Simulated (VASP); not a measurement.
## Quasiparticle energies of PbI2 in VASP

Wanted: how far GW moves the Kohn-Sham levels of PbI2. The cell is of the CdI2 type, one of the forms listed for this formula, which need not be the common one. The start is a cell from a database of measured crystal structures.

Method: PBE; plane waves and PAW (Pb_d_GW, I_GW), in the first sound run; inputs show where later runs differ, in VASP 6.6.1.

Most raw output is cut from this account.

**1. The structure**

It takes space group P-3m1 (No. 164, trigonal). The conventional cell has a = 4.555 Å, b = 4.555 Å, c = 6.977 Å, α = 90.00°, β = 90.00°, γ = 120.00°. Nearest to Pb lie 6 I at 3.21 Å. Nearest to I lie 3 Pb at 3.21 Å. Farther neighbours and most contacts between anions are not listed.

Coordinates:

```
Pb I
1.0
     4.55500    0.00000    0.00000
    -2.27750    3.94475    0.00000
     0.00000    0.00000    6.97700
Pb I
1 2
Cartesian
  0.0000 0.0000 0.0000
  0.0000 2.6298 1.8489
  2.2775 1.3149 5.1281
```

**2. Ground state**

The orbitals come from a self-consistent PBE run with a tight EDIFF and a narrow smearing. KPOINTS_OPT adds the bands along a path, which shows whether the mesh holds the band edges.

Input file INCAR:

```
SYSTEM = PbI2
PREC = Accurate
ENCUT = 300
EDIFF = 1E-08
NELM = 100
ISMEAR = 0
SIGMA = 0.01
LREAL = .FALSE.
ALGO = Normal
GGA = PE
NBANDS = 21
LORBIT = 11
LWAVE = .TRUE.
LCHARG = .FALSE.
KPAR = 4
```

Input file POSCAR:

```
PbI2
1.0
    4.5550000000      0.0000000000      0.0000000000
   -2.2775000000      3.9447457142      0.0000000000
    0.0000000000      0.0000000000      6.9770000000
Pb I
1 2
Direct
    0.0000000000      0.0000000000      0.0000000000
    0.3333333333      0.6666666667      0.2650000000
    0.6666666667      0.3333333333      0.7350000000
```

Input file KPOINTS:

```
Automatic mesh
0
Gamma
3 3 4
0 0 0
```

Input file KPOINTS_OPT:

```
Line mode
12
Line-mode
Reciprocal
  0.00000000   0.00000000   0.00000000 GAMMA
  0.50000000   0.00000000   0.00000000 M

  0.50000000   0.00000000   0.00000000 M
  0.33333333   0.33333333   0.00000000 K

  0.33333333   0.33333333   0.00000000 K
  0.00000000   0.00000000   0.00000000 GAMMA

  0.00000000   0.00000000   0.00000000 GAMMA
  0.00000000   0.00000000   0.50000000 A

  0.00000000   0.00000000   0.50000000 A
  0.50000000   0.00000000   0.50000000 L

  0.50000000   0.00000000   0.50000000 L
  0.33333333   0.33333333   0.50000000 H

  0.33333333   0.33333333   0.50000000 H
  0.00000000   0.00000000   0.50000000 A

  0.50000000   0.00000000   0.50000000 L
  0.50000000   0.00000000   0.00000000 M

  0.33333333   0.33333333   0.00000000 K
  0.33333333   0.33333333   0.50000000 H
```

The projector-augmented-wave data sets are Pb_d_GW and I_GW (PBE family, release 64).

The run is started by

```sh
mpirun -np 8 vasp_std
```

Wall time 21 s (8 MPI ranks of Intel Xeon Platinum 8488C (Sapphire Rapids), shared host); peak memory 1.4 GiB; 2.4 min of CPU time.

Numbers from this step:

```
free energy (TOTEN)               : -8.533 eV
Fermi energy                      : 2.257 eV
pressure                          : 1.503 GPa
least gap on mesh and path        : 2.210 eV
least direct gap on mesh and path : 2.210 eV
```

The highest empty bands on the path are converged less tightly, to about 0.1 eV. Electronic bands along the path, in eV, zero at the valence-band top; v1 is the highest filled band, c1 the lowest empty one:

```tsv
point	v4	v3	v2	v1	c1	c2	c3	c4
Γ	-1.02	-0.93	-0.93	-0.71	2.45	3.36	3.36	6.40
0.45 of the way	-1.65	-0.72	-0.71	-0.21	2.81	3.60	3.61	5.99
M	-2.09	-1.57	-0.77	-0.38	2.86	3.70	4.75	5.09
0.45 of the way	-2.31	-1.51	-1.23	-0.48	3.49	3.92	4.70	5.48
K	-2.32	-1.62	-1.62	-0.69	4.31	4.31	4.59	6.42
0.55 of the way	-1.30	-1.23	-0.68	-0.22	3.22	3.42	3.78	6.17
Γ	-1.02	-0.93	-0.93	-0.71	2.45	3.36	3.36	6.40
0.45 of the way	-1.10	-0.83	-0.83	-0.31	2.35	3.27	3.27	6.53
A	-1.16	-0.75	-0.75	0.00	2.21	3.17	3.17	6.42
0.45 of the way	-1.50	-1.34	-0.94	-0.38	3.09	3.70	3.96	6.14
L	-1.73	-1.35	-1.14	-0.66	3.23	3.74	4.16	5.81
0.45 of the way	-2.14	-0.95	-0.87	-0.43	3.36	3.74	3.94	6.27
H	-2.67	-0.77	-0.77	-0.08	3.37	3.37	4.17	7.06
0.55 of the way	-1.71	-1.22	-1.05	-0.21	3.12	3.86	4.01	6.17
A	-1.16	-0.75	-0.75	0.00	2.21	3.17	3.17	6.42
jump to L	-1.73	-1.35	-1.14	-0.66	3.23	3.74	4.16	5.81
0.45 of the way	-1.99	-1.08	-0.97	-0.79	3.13	3.96	4.10	5.49
M	-2.09	-1.57	-0.77	-0.38	2.86	3.70	4.75	5.09
jump to K	-2.32	-1.62	-1.62	-0.69	4.31	4.31	4.59	6.42
0.45 of the way	-2.49	-1.21	-1.21	-0.41	3.90	3.90	4.41	6.61
H	-2.67	-0.77	-0.77	-0.08	3.37	3.37	4.17	7.06
```

Of the projections kept (Pb, I), the largest for each band there, as a share of the weight inside these atoms' spheres; weight between the spheres isn't counted:

```tsv
point	v4	v3	v2	v1	c1	c2	c3	c4
Γ	I 0.90	I 0.98	I 0.98	I 0.92	Pb 0.62	Pb 0.74	Pb 0.74	I 0.58
M	I 0.85	I 0.91	I 0.98	I 0.83	Pb 0.60	Pb 0.63	I 0.55	I 0.78
K	I 0.81	I 0.97	I 0.97	I 0.77	I 0.55	I 0.55	Pb 0.53	I 0.85
Γ	I 0.90	I 0.98	I 0.98	I 0.92	Pb 0.62	Pb 0.74	Pb 0.74	I 0.58
A	I 0.91	I 0.98	I 0.98	I 0.78	Pb 0.71	Pb 0.77	Pb 0.77	I 0.75
L	I 0.84	I 0.87	I 0.98	I 0.86	I 0.58	Pb 0.62	Pb 0.58	I 0.71
```

The cell has a gap of 2.21 eV on mesh and path. Spin-orbit coupling is left out, which can shift or reorder these edges. Forces of up to 0.14 eV/Å remain in these settings.

**3. Empty bands, functional PBE**

The next step needs empty bands that the ground-state run didn't converge, so the Hamiltonian is diagonalised exactly for NBANDS bands, in a single step. LOPTICS writes the k-derivatives of the orbitals (WAVEDER), which give the long-wavelength limit of the screening.

Input file INCAR:

```
SYSTEM = PbI2
PREC = Accurate
ENCUT = 300
ISMEAR = 0
SIGMA = 0.01
LREAL = .FALSE.
GGA = PE
NBANDS = 632
ALGO = Exact
NELM = 1
LWAVE = .TRUE.
LCHARG = .FALSE.
LOPTICS = .TRUE.
NEDOS = 1000
CSHIFT = 0.1
```

POSCAR is that of step 2.

KPOINTS is that of step 2.

The run is started by

```sh
mpirun -np 8 vasp_std
```

Run time: 15 s. Hardware: 8 MPI ranks; peak memory 1.9 GiB; 1.7 min of CPU time.

The gap is read on the k-mesh alone, so it is an upper bound where the band edges lie off the mesh, and a coarse mesh can show a gap where there is none.

A gap read on the k-mesh alone can miss the band edges.

This step gave:

```
gap on the k-mesh              : 2.210 eV
least direct gap on the k-mesh : 2.210 eV
```

WAVECAR now holds 632 bands for 30 electrons. Its independent-particle dielectric tensor has xx, yy, zz = 7.6, 7.6, 7.0 on this mesh. It isn't tested for convergence in mesh or bands and lacks local fields, and at a small direct gap a coarse mesh makes it too large, which overscreens the GW step.

**4. evGW0**

This step: evGW0 on PBE; plane waves and PAW (Pb_d_GW, I_GW) (VASP 6.6.1).

The lowest NBANDSGW levels in G are updated for four passes while W stays fixed, so the result depends less on the starting levels.

Input file INCAR:

```
SYSTEM = PbI2
PREC = Accurate
ENCUT = 300
ISMEAR = 0
SIGMA = 0.01
LREAL = .FALSE.
GGA = PE
NBANDS = 632
ALGO = EVGW0
NELMGW = 4
ENCUTGW = 170
NOMEGA = 48
PRECFOCK = Fast
NBANDSGW = 24
LWAVE = .FALSE.
LCHARG = .FALSE.
```

POSCAR is that of step 3.

KPOINTS is that of step 3.

The run is started by

```sh
mpirun -np 8 vasp_std
```

It took 14 min on 8 MPI ranks.

The run ended with an error.

VASP's message: “ERROR in DETERMINE_SLOT_INTER_WEIGHT: the frequency range is not sufficient”. No number of this run is used.

**5. Orbitals for another starting point**

This step: PBE; plane waves and PAW (Pb_d_GW, I_GW) (VASP 6.6.1).

A hybrid converges faster from good orbitals, so a cheap PBE run writes WAVECAR first.

Input file INCAR:

```
SYSTEM = PbI2
PREC = Accurate
ENCUT = 300
EDIFF = 1E-05
NELM = 100
ISMEAR = 0
SIGMA = 0.01
LREAL = .FALSE.
ALGO = Normal
GGA = PE
NBANDS = 21
LORBIT = 11
LWAVE = .TRUE.
LCHARG = .FALSE.
KPAR = 4
NCORE = 2
```

POSCAR is that of step 4.

KPOINTS is that of step 4.

The run is started by

```sh
mpirun -np 8 vasp_std
```

Wall time 2.8 s (8 MPI ranks); peak memory 1.2 GiB.

Numbers from this step:

- Fermi energy: 1.956 eV
- pressure: 1.533 GPa

The run ends at a pressure of 1.53 GPa, with forces up to 0.14 eV/Å.

**6. Another starting point**

This step: HSE06; plane waves and PAW (Pb_d_GW, I_GW) (VASP 6.6.1).

To see how much the result owes to its start, the ground state is made again with HSE06. EDIFF is tight for accurate orbitals, and a narrow smearing avoids fractional occupations.

Input file INCAR:

```
SYSTEM = PbI2
PREC = Accurate
ENCUT = 300
EDIFF = 1E-08
NELM = 100
ISMEAR = 0
SIGMA = 0.01
LREAL = .FALSE.
ALGO = Normal
LHFCALC = .TRUE.
AEXX = 0.25
GGA = PE
HFSCREEN = 0.2
LASPH = .TRUE.
NBANDS = 21
PRECFOCK = Fast
LORBIT = 11
LWAVE = .TRUE.
LCHARG = .FALSE.
KPAR = 4
```

POSCAR is that of step 5.

KPOINTS is that of step 5.

The WAVECAR or CHGCAR of an earlier step is read.

The run is started by

```sh
mpirun -np 8 vasp_std
```

It took 97 s on 8 MPI ranks; peak memory 2 GiB; 11 min of CPU time.

The k-mesh is coarse for exact exchange; levels may shift by about 0.1 eV on a finer one. The PAW data sets were made with PBE, which is usual practice but a small mismatch for other functionals.

This step gave:

| Property | Result |
| --- | --- |
| free energy (TOTEN) | -10.54 eV |
| Fermi energy | 1.546 eV |
| gap on the k-mesh | 2.941 eV |
| least direct gap on the k-mesh | 2.941 eV |

**7. Empty bands, functional HSE06**

ALGO = Exact makes the empty bands from the converged ground state in one step. LOPTICS writes the k-derivatives of the orbitals (WAVEDER), which give the long-wavelength limit of the screening.

Input file INCAR:

```
SYSTEM = PbI2
PREC = Accurate
ENCUT = 300
ISMEAR = 0
SIGMA = 0.01
LREAL = .FALSE.
LHFCALC = .TRUE.
AEXX = 0.25
GGA = PE
HFSCREEN = 0.2
LASPH = .TRUE.
NBANDS = 632
PRECFOCK = Fast
ALGO = Exact
NELM = 1
LWAVE = .TRUE.
LCHARG = .FALSE.
LOPTICS = .TRUE.
NEDOS = 1000
CSHIFT = 0.1
```

POSCAR is that of step 6.

KPOINTS is that of step 6.

The WAVECAR or CHGCAR of an earlier step is read.

The run is started by

```sh
mpirun -np 8 vasp_std
```

Elapsed: 5.2 min, on 8 MPI ranks; peak memory 3 GiB; 39 min of CPU time.

**8. G0W0**

This step: G0W0 on HSE06; plane waves and PAW (Pb_d_GW, I_GW) (VASP 6.6.1).

One pass of GW corrects the levels to first order, with G and W from the starting orbitals.

Input file INCAR:

```
SYSTEM = PbI2
PREC = Accurate
ENCUT = 300
ISMEAR = 0
SIGMA = 0.01
LREAL = .FALSE.
LHFCALC = .TRUE.
AEXX = 0.25
GGA = PE
HFSCREEN = 0.2
LASPH = .TRUE.
NBANDS = 632
PRECFOCK = Fast
ALGO = EVGW0
NELMGW = 1
ENCUTGW = 170
NOMEGA = 48
NBANDSGW = 24
LWAVE = .FALSE.
LCHARG = .FALSE.
```

POSCAR is that of step 7.

KPOINTS is that of step 7.

The run starts from files that an earlier step left in the folder.

The run is started by

```sh
mpirun -np 8 vasp_std
```

Wall time 5.3 min (8 MPI ranks); peak memory 5.6 GiB.

This step gave:

```
quasiparticle gap on the mesh                 : 4.196 eV
smallest direct quasiparticle gap on the mesh : 4.196 eV
gap of the starting orbitals on the mesh      : 2.941 eV
```

GW takes the gap from 2.941 to 4.196 eV. Spin-orbit coupling is left out. The value holds for 632 bands, ENCUTGW = 170 eV and this mesh, and isn't shown to be converged in them. VASP warns that the automatic setting of its frequency mesh failed and advises more k points, so the value is in doubt.

**9. Summary of results**

```json
{
 "G0W0 on HSE06, 632 bands, ENCUTGW 170 eV, NOMEGA 48, mesh 3×3×4": "2.941 → 4.196 eV"
}
```

**Reading.** G0W0 gives a quasiparticle gap of 4.196 eV on the mesh, 1.26 eV over the HSE06 gap on the same mesh. On this mesh the starting valence top lies at (0, 0, 0.5) and the conduction bottom at (0, 0, 0.5), so the starting gap is direct. Both points lie on the GW mesh. Bands, response cutoff and mesh weren't tested for convergence. The evGW0 run ended without a result (crashed). With Pb_d_GW the G0W0 gap depends strongly on the data set, and sets that hold fewer semicore states can leave it several tenths of an eV too wide. In Pb_d_GW the d shell is in the valence without all the semicore s and p states of the same shell; those stay frozen in the core, and how far that moves the GW gap wasn't tested here. Spin-orbit coupling is left out; with Pb and I in the cell it can split or shift band edges, by an amount that depends on which atoms form them and isn't tested here, and in small-gap compounds of such heavy atoms it can invert the bands. VASP warned that the automatic setting of its frequency mesh failed, and advised more k points, in all GW runs. Those values are in doubt. Not tabulated here, as repeats of values shown or as unfit to read for their mesh, reference level or band range: eps2 curves (empty bands); eps1 curves and static values (empty bands); gaps (empty bands).

**Correction: the frequency grid was too coarse**

The log of the run of step 8 flags a fault:

```text
 -----------------------------------------------------------------------------
|                                                                             |
|           W    W    AA    RRRRR   N    N  II  N    N   GGGG   !!!           |
|           W    W   A  A   R    R  NN   N  II  NN   N  G    G  !!!           |
|           W    W  A    A  R    R  N N  N  II  N N  N  G       !!!           |
|           W WW W  AAAAAA  RRRRR   N  N N  II  N  N N  G  GGG   !            |
|           WW  WW  A    A  R   R   N   NN  II  N   NN  G    G                |
|           W    W  A    A  R    R  N    N  II  N    N   GGGG   !!!           |
|                                                                             |
|     Automatic setting of frequency mesh for GW failed. Frequency mesh       |
|     properly not suitable for determining QP energies. Consider             |
|     increasing number of kpoints.                                           |
|                                                                             |
 -----------------------------------------------------------------------------
```

NOMEGA = 48 has to cover frequencies up to 341 eV, and near 10 eV its points are 2.05 eV apart. Its first step, 2.13 eV, is too large beside a starting gap of 2.94 eV. The warning suggests more k points, but the grid itself can be refined on the same mesh. Unless CSHIFT is set, fewer frequencies also mean a wider broadening of the response, and a wide broadening shifts the quasiparticle levels.

The rerun takes more frequencies, sets the end of the grid's dense part (OMEGAMAX), and fixes CSHIFT so that grid and broadening can be tested one at a time. After a fresh ground state and empty bands, the GW step runs with these changes:

```diff
-NOMEGA = 48
+NOMEGA = 384
+MAXMEM = 1400
+OMEGAMAX = 30
+CSHIFT = 0.2
```

MAXMEM only caps each rank's memory. Started by `mpirun -np 8 vasp_std`, it gives these band edges in OUTCAR:

```text
 k-point   8 :       0.0000    0.0000    0.5000
  band No.  KS-energies  QP-energies   sigma(KS)   V_xc(KS)     V^pw_x(r,r')   Z            occupation Imag(sigma)
    ...
     15       1.2926       0.5564     -12.9488     -12.0166     -13.7227       0.7898       2.0000       0.0210
     16       4.2334       4.0724      -8.4390      -8.2411      -5.0087       0.8134       0.0000      -0.0359
```

One finer run alone wouldn't show convergence, so it is part of a series:

| run | NOMEGA | OMEGAMAX (eV) | CSHIFT (eV) | spacing near 10 eV (eV) | grid warning | gap (eV) | wall time |
| --- | --- | --- | --- | --- | --- | --- | --- |
| first run | 48 | default | default | 2.05 | yes | 4.196 | 5.3 min |
| the same again | 48 | default | default | 2.05 | yes | 4.196 | 7.7 min |
| test | 192 | 30 | 0.4 | 0.30 | no | 3.527 | 7.4 min |
| test | 192 | 30 | 0.2 | 0.30 | no | 3.516 | 8.2 min |
| rerun | 384 | 30 | 0.2 | 0.15 | no | 3.516 | 10 min |

Doubling the grid from 192 to 384 points moves the gap by under 1 meV, and the warning is gone. Halving the broadening from 0.4 to 0.2 eV moves it by 11 meV. So the frequency integration is now good to about 0.02 eV. The first run was on 8 MPI ranks of Intel Xeon Platinum 8488C (Sapphire Rapids), shared host. The new runs used another build of VASP 6.6.1, on 8 MPI ranks of AMD EPYC (Zen 3) in a virtual machine, shared host.

The quasiparticle gap on this mesh is 3.52 eV, not 4.20 eV: the first grid put it 0.68 eV (19 %) too high. The GW correction to the starting gap is +0.58 eV in place of +1.26 eV. Any other number above that rests on the quasiparticle levels is still that of the coarse grid. Convergence in the bands, the response cutoff and the k mesh is a separate matter, which this test doesn't settle.

[Lines on the potential files, build, host, timing and source positions are cut from VASP's logs without a mark.]

[Logs are printed without paths, hosts, clocks, repeated set-up lines and the standing remarks that a program may print on its own settings, such as how far it seeks lower states.]

[Hosts, paths, dates, database ids (printed as entryN), source tags and the programs' standing remarks are cut or masked in the printed files.]

[Pressures printed for these runs are not shown converged in the cutoff: they can be off by several GPa and have the wrong sign.]

[In band tables of VASP the shares of atoms and orbitals are scaled to a sum of 1 inside the atoms' spheres.]
